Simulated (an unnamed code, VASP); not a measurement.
# SrTe7: VASP beside the unnamed code

Contents of INCAR:

```
SYSTEM = SrTe7
ALGO = Normal
EDIFF = 1E-6
EDIFFG = -0.04
ENCUT = 600
GGA = PE
IBRION = 2
ISIF = 3
ISMEAR = 0
LASPH = .TRUE.
LCHARG = .FALSE.
LREAL = .FALSE.
LWAVE = .FALSE.
NELM = 60
NSW = 90
PREC = Accurate
SIGMA = 0.1
```

Contents of KPOINTS:

```
k-points
0
G
  4 4 4
  0 0 0
```

The input POSCAR:

```
SrTe7
1.0
   -4.1157198800      4.1157198800      4.1157198800
    4.1157198800     -4.1157198800      4.1157198800
    4.1157198800      4.1157198800     -4.1157198800
Sr Te
1 7
Direct
    0.0000000000      0.0000000000      0.0000000000
    0.0000000000      0.5000000000      0.5000000000
    0.5000000000      0.5000000000      0.0000000000
    0.5000000000      0.0000000000      0.5000000000
    0.0000000000      0.0000000000      0.5000000000
    0.0000000000      0.5000000000      0.0000000000
    0.5000000000      0.0000000000      0.0000000000
    0.5000000000      0.5000000000      0.5000000000
```

Input for the unnamed code:

```yaml
crystal:
  lattice:
    - [-4.11571988, 4.11571988, 4.11571988]
    - [4.11571988, -4.11571988, 4.11571988]
    - [4.11571988, 4.11571988, -4.11571988]
  atoms:
    - { symbol: Sr, position: [0.0, 0.0, 0.0] }
    - { symbol: Te, position: [0.0, 0.5, 0.5] }
    - { symbol: Te, position: [0.5, 0.5, 0.0] }
    - { symbol: Te, position: [0.5, 0.0, 0.5] }
    - { symbol: Te, position: [0.0, 0.0, 0.5] }
    - { symbol: Te, position: [0.0, 0.5, 0.0] }
    - { symbol: Te, position: [0.5, 0.0, 0.0] }
    - { symbol: Te, position: [0.5, 0.5, 0.5] }
basis:
  ecutwfc: 420
kpoints:
  mp_grid: { grid: [4, 4, 4] }
hamiltonian:
  xc: pbe
scf:
  occupations: { method: gaussian, width: 0.1 }
  lower_state_search: "off"
output:
  forces: true
  stress: true
  eigenvalues: true
relax:
  adjacent_minimum: "off"
  f_tol: 0.04
  max_steps: 70
  cell: { stress_tol: 0.4 }
```

Change from the starting cell: species swapped into the Fe7Co type (Im-3m, No. 229).

Alike in both runs: task relaxation of cell and atoms; functional PBE; k mesh 4 × 4 × 4; occupations gaussian, width 0.1 eV; no spin polarisation.

|  | VASP | unnamed code |
| --- | --- | --- |
| version | VASP 6.6.1 | unnamed code |
| potentials or method | VASP PAW PBE potentials, release 64 (Sr_sv, Te) | scalar-relativistic, plane waves, PAW |
| plane-wave cutoff (eV) | 600 | 420 |
| valence electrons in the cell | 52 | 122 |

```csv
,VASP,unnamed code,unnamed code less VASP
"gap on the k mesh at the Fermi level, each at its own relaxed structure (eV)",none,none,-
relaxed volume (Å³/atom),29.52,29.33,-0.192
relaxed length of the cell vector where the two differ most in proportion (Å),6.745,6.730,-0.0146
```

A gap of «none» marks a metal or a gap that the smearing closes. VASP's potentials hold 52 valence electrons a cell and the unnamed code's 122, so a difference there can come from the potentials and not from the codes.

Neither program's run includes spin-orbit coupling. Noted on VASP's run: the volume moved by over 15 %; too few bands were computed for a metal, which may touch its energy and stress.

Run times:

- unnamed code: 41 s of wall time on 1 thread of an Arm Neoverse V2, started by `dft run input.yaml --threads 1 --pin off --max-ram 2048MiB --backend cpu --events-out ev --progress --plain --runs-dir out`.

Each run was timed once on a host shared with other jobs, which can slow it. The unnamed code's time covers its whole relaxation, of 4 steps. The unnamed code was a development build. These times show the scale of the cost.

A second look at the settings:

The output of the VASP run above holds a warning:

```
Your highest band is occupied at some k-points! Unless you are
performing a calculation for an insulator or semiconductor, without
unoccupied bands, you have included TOO FEW BANDS!! Please increase
the parameter NBANDS in file INCAR to ensure that the highest band
is unoccupied at all k-points. It is always recommended to include
a few unoccupied bands to accelerate the convergence of
molecular-dynamics runs (even for insulators or semiconductors),
since the presence of unoccupied bands improves wavefunction
prediction and helps to suppress 'band-crossings'.
```

With 31 bands the highest one wasn't always empty. A run without an empty band can't tell whether further states should be occupied, and if they should, its results are off.

So the calculation was run again with this line in the INCAR, all else as before:

```
NBANDS = 44
```

The warning no longer appears.

|  | first run | second run |
| --- | --- | --- |
| energy per atom, σ → 0 (eV) | -3.1400 | -3.1420 |
| relaxed volume per atom (Å³) | 29.52 | 29.51 |
| relaxed length of the first cell vector (Å) | 6.745 | 6.743 |

With the change the energy per atom falls by 0.0020 eV. As far as this setting goes, the second run's values are the better ones. But the second run ends far from its input cell, whose plane waves it kept, so it should be relaxed again from there. The other settings and the input cell are as before, and weren't tested.

Both runs used VASP 6.6.1, the later one in a build with local bug fixes that don't change this comparison.
